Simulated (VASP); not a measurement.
Input of a VASP 6.6.1 run:

Contents of INCAR:

```
SYSTEM = BeCr3
ALGO = Normal
EDIFF = 1E-6
EDIFFG = -0.02
ENCUT = 600
GGA = PS
IBRION = 2
ISIF = 3
ISMEAR = -1
ISPIN = 2
LASPH = .TRUE.
LCHARG = .FALSE.
LDAU = .TRUE.
LDAUJ = 0 0
LDAUL = 2 -1
LDAUPRINT = 1
LDAUTYPE = 2
LDAUU = 8 0
LMAXMIX = 4
LORBIT = 11
LREAL = .FALSE.
LWAVE = .FALSE.
MAGMOM = 3 3 3 0
NELM = 150
NSW = 40
PREC = Accurate
SIGMA = 0.05
```

KPOINTS

```
k-points
0
G
  6 6 6
  0 0 0
```

File POSCAR:

```
BeCr3
1.0
    3.5112140000      0.0000000000      0.0000000000
    0.0000000000      3.5112140000      0.0000000000
    0.0000000000      0.0000000000      3.5112140000
Cr Be
3 1
Direct
    0.5000000000      0.5000000000      0.0000000000
    0.5000000000      0.0000000000      0.5000000000
    0.0000000000      0.5000000000      0.5000000000
    0.0000000000      0.0000000000      0.0000000000
```

Potentials or basis: VASP PAW PBE potentials, recommended.

Command:

```sh
$ cat potpaw_PBE.64/Cr_pv/POTCAR potpaw_PBE.64/Be/POTCAR > POTCAR
$ mpirun -np 1 vasp_std > vasp.out
```

(1) What does it give for the relaxed volume?

(2) Predict the relaxed cell.

(3) What does it give for the site moments?

Answers

(1) 17.44 Å³/atom.

(2) a = 4.117 Å, b = 4.117 Å, c = 4.117 Å, α = 90.00°, β = 90.00°, γ = 90.00°.

(3) Cr +4.38; Be -0.14 μB.

Caveat: the electronic state changed during the relaxation; the volume moved by over fifteen percent; the bands computed are all filled at some k points, so no gap is given; the PAW data sets were made with another functional, which shifts forces and pressure a little.

The PBEsol+U cell relaxation behind this (4 atoms in its input) took 1.9 min of wall time on one MPI rank of Intel Xeon 6975P-C (Granite Rapids). The host was shared with other jobs.

Follow-up:

There is a warning in the output of the VASP run above:

```
Your highest band is occupied at some k-points! Unless you are
performing a calculation for an insulator or semiconductor, without
unoccupied bands, you have included TOO FEW BANDS!! Please increase
the parameter NBANDS in file INCAR to ensure that the highest band
is unoccupied at all k-points. It is always recommended to include
a few unoccupied bands to accelerate the convergence of
molecular-dynamics runs (even for insulators or semiconductors),
since the presence of unoccupied bands improves wavefunction
prediction and helps to suppress 'band-crossings'.
```

With 28 bands the highest one wasn't always empty. A run without an empty band can't tell whether further states should be occupied, and if they should, its results are off.

So the calculation was run again with this line in the INCAR, and nothing else changed:

```
NBANDS = 40
```

The warning no longer appears.

|  | first run | second run |
| --- | --- | --- |
| relaxed volume per atom (Å³) | 17.44 | 17.45 |
| relaxed length of the first cell vector (Å) | 4.117 | 4.117 |

Here the values hardly move, which could only be known by checking.

Both runs used VASP 6.6.1, the later one in a build with local bug fixes. The second took 190 s on one core of an Intel Xeon 6975P-C, on a shared host.
